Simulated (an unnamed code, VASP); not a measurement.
# SnTeSe in two plane-wave programs, part 2 of 2

Aim: how closely do two programs agree when they are given the same cell, functional and k mesh? The structure shown is the start of the unnamed-code relaxation below; VASP solves that cell, so the two are compared at the walk's first step.

VASP 6.6.1 and the unnamed code.

So far. Step 3 (VASP: single point, PBE, start cell, pair 1): The run ends at a pressure of -0.02 GPa, with forces up to 0.14 eV/Å.

## (4) Side by side

Known differences besides the potentials themselves: the unnamed code cuts the interaction across the vacuum, VASP repeats the sheet with a dipole correction; the data sets hold 46 valence electrons in the unnamed code (on its default PAW (the set named soft_2) files) and 26 in VASP; the cutoff is 420 eV in the unnamed code and 400 eV in VASP. Total energies have different zeros and are not compared.

Forces (eV/Å; atoms numbered as in POSCAR):

```
atom       unnamed x, y, z          VASP x, y, z
 Sn1  0.000, 0.000, -0.137  0.000, 0.000, -0.138
 Se2   0.000, 0.000, 0.022   0.000, 0.000, 0.034
 Te3   0.000, 0.000, 0.115   0.000, 0.000, 0.104
```

The forces differ by 5.7 meV/Å r.m.s., which is 9.7 % of the r.m.s. force of 0.059 eV/Å (both taken over all components). With vacuum in the cell, a pressure given here is an average over mostly empty space and none of the material.

## (5) the unnamed code: relaxation, PBE

The two programs are compared at the cell with which this relaxation starts, whose forces are those of its first step.

The structure compared here is the start of the unnamed-code relaxation; VASP solves that cell, so the two are compared at the walk's first step.

input.yaml

```yaml
crystal:
  lattice:
    - [3.9904841457, 0.0, 0.0]
    - [-1.9952420729, 3.4558606435, 0.0]
    - [0.0, 0.0, 30.0]
  atoms:
    - { symbol: Sn, position: [0.0, 0.0, 0.3353424374] }
    - { symbol: Se, position: [0.3333333333, 0.6666666667, 0.3873877349] }
    - { symbol: Te, position: [0.6666666667, 0.3333333333, 0.2739364943] }
  periodic: [true, true, false]
kpoints:
  mp_grid: { grid: [12, 12, 1] }
hamiltonian:
  xc: pbe
scf:
  occupations: { method: methfessel_paxton, width: 0.15 }
output:
  forces: true
  stress: true
  eigenvalues: true
  write_density: true
  write_potential: true
  elf: true
  volumetric_format: npy
relax:
  adjacent_minimum: "off"
  f_tol: 0.001
  max_steps: 60
  cell: { stress_2d_tol: 0.002 }
```

Launch:

```bash
dft run input.yaml --threads 8 --pin off --max-ram 14336MiB --backend cpu --events-out ev --progress --plain --runs-dir out
```

Some long numbers in the logs are rounded to 6 decimals here.

What it wrote:

```text
[...]
Crystal: 3 atoms, lattice volume = 413.717 Å³
Basis set: ecut = 420 eV, 8177 PW (Γ), exchange–correlation on 54×54×432 points (8 copies of the dense FFT grid, shifted against one another)
Bands: 28, of which v1, the nominal top of the filled ones, is band 23 counted from 1 (22 counted from 0)
Symmetry: 6 space group operations
[...]
° read free of the cell's end (the report's vacuum.weakly_bound_levels)
--- Relaxed structure (5 steps of the walk, 4 accepted, 1 SCFs on fresh bases) ---
[...]
cell:  # Å, volume = 413.9343 Å³
    - [3.991534, 2.887519660094373e-11, 0]
    - [-1.995767, 3.456769, 0]
    - [0, 0, 30.0]
  atoms:
    - { symbol: Sn, position: [0, 0, 0.335310] }
    - { symbol: Se, position: [0.333333, 0.666667, 0.387358] }
    - { symbol: Te, position: [0.666667, 0.333333, 0.273999] }
[key lines of the parts left out:]
SCF converged after 8 iterations
Free energy (F): -18473.773354 eV
Fermi energy:    -5.225921 eV
P = ½ c Tr σ = 0.0002 N/m
```

Elapsed: 19 s, on 8 threads of Arm Neoverse V2, shared host.

## (6) VASP: single point, PBE, start cell, pair 2

The same cell, functional, mesh and smearing now go to VASP, with its own data sets.

INCAR

```
SYSTEM = SnTeSe
PREC = Accurate
ENCUT = 400
EDIFF = 1E-06
NELM = 120
ISMEAR = 1
SIGMA = 0.15
LREAL = .FALSE.
ALGO = Normal
GGA = PE
NBANDS = 19
LORBIT = 11
LWAVE = .FALSE.
LCHARG = .FALSE.
ISIF = 2
LDIPOL = .TRUE.
IDIPOL = 3
DIPOL = 0.5 0.5 0.332
LVHAR = .TRUE.
LASPH = .TRUE.
GGA_COMPAT = .FALSE.
NELMDL = -8
KPAR = 2
```

POSCAR

```
SnTeSe
1.0
    3.9904840000      0.0000000000      0.0000000000
   -1.9952420000      3.4558610000      0.0000000000
    0.0000000000      0.0000000000     30.0000000000
Sn Se Te
1 1 1
Direct
    0.0000000000      0.0000000000      0.3353424333
    0.3333332851      0.6666665702      0.3873877333
    0.6666667149      0.3333334298      0.2739365000
```

KPOINTS

```
Automatic mesh
0
Gamma
12 12 1
0 0 0
```

Potentials, in the order of the species: Sn_d, Se and Te (PBE family, release 64).

Launch:

```bash
mpirun -np 2 vasp_std
```

What it wrote:

```text
[... set-up lines as in an earlier step ...]
 entering main loop
       N       E                     dE             d eps       ncg     rms          rms(c)
DAV:   1     0.153707578645E+03    0.15371E+03   -0.92776E+03   874   0.826E+02
DAV:   2     0.492177136249E+01   -0.14879E+03   -0.14640E+03   975   0.203E+02
DAV:   3    -0.107003118520E+02   -0.15622E+02   -0.15561E+02   906   0.755E+01
DAV:   4    -0.111899628468E+02   -0.48965E+00   -0.48879E+00  1044   0.164E+01
[...]
DAV:  23    -0.110109345576E+02   -0.39715E-05   -0.72369E-08   821   0.109E-03    0.104E-03
DAV:  24    -0.110109376943E+02   -0.31367E-05   -0.40804E-08   758   0.932E-04    0.222E-04
DAV:  25    -0.110109384023E+02   -0.70801E-06   -0.30633E-08   783   0.471E-04
   1 F= -.11010938E+02 E0= -.11010673E+02  d E =-.797531E-03
```

Hardware: 2 MPI ranks of Intel Xeon Platinum 8259CL at 2.50GHz (Skylake/Cascade Lake), shared host.

Parts of OUTCAR (step 6):

```text
  Total       -0.0023816     -0.0023816     -0.0018665     -0.0000000      0.0000000      0.0000000
  in kB       -0.0092231     -0.0092231     -0.0072284     -0.0000000      0.0000000      0.0000000
  external PRESSURE =      -0.0085582 kB  Pullay stress =       0.0000000 kB

 POSITION                                       TOTAL-FORCE (eV/Angst)
 -----------------------------------------------------------------------------------
      0.00000      0.00000     10.06027         0.000000      0.000000     -0.011306
     -0.00000      2.30391     11.62163         0.000000     -0.000000      0.012716
      1.99524      1.15195      8.21809        -0.000000     -0.000000     -0.001411
 -----------------------------------------------------------------------------------
    total drift:                                0.000000      0.000021     -0.000811

  FREE ENERGIE OF THE ION-ELECTRON SYSTEM (eV)
  ---------------------------------------------------
  free  energy   TOTEN  =       -11.0109384023 eV

  energy  without entropy=      -11.0101408711  energy(sigma->0) =      -11.01067256

[... 1 part as in an earlier step ...]

[... 2 further parts left out ...]
[key lines of the parts left out:]
E-fermi :  -3.0109
```

The run ends at a pressure of 0.00 GPa, with forces up to 0.013 eV/Å.

## (7) Comparison

What differs besides the data sets and the points named for the pairs above, as far as they apply: the data sets hold 46 valence electrons in the unnamed code (on its default PAW (the set named soft_2) files) and 26 in VASP. Total energies have different zeros and are not compared.

At this near-relaxed geometry the largest component of a force difference is 13 meV/Å. With vacuum in the cell, a pressure given here is an average over mostly empty space and none of the material.

## (8) What came out

```json
{
  "r.m.s. force difference (single point, PBE, start cell, pair 1)": "5.7 meV/Å",
  "r.m.s. force difference (single point, PBE, start cell, pair 2)": "5.9 meV/Å"
}
```

What this shows: The r.m.s. force difference is 5.9 meV/Å (single point, PBE, start cell, pair 2), within the 12 meV/Å picked in this series as the mark of a large difference. The data sets hold unlike numbers of valence electrons (46 in the unnamed code and 26 in VASP), so part of the differences comes from the potentials. 3 further runs of this series are not shown here. Such differences can come from data sets, numerical settings and the points named under the comparisons, not from the functional's error against experiment.

[Lines on the potential files, build, host, timing and source positions are cut from VASP's logs without a mark.]

[Logs are printed without paths, hosts, clocks, repeated set-up lines and the standing remarks that a program may print on its own settings, such as how far it seeks lower states.]

[Hosts, paths, dates, database ids (printed as entryN), source tags and the programs' standing remarks are cut or masked in the printed files.]
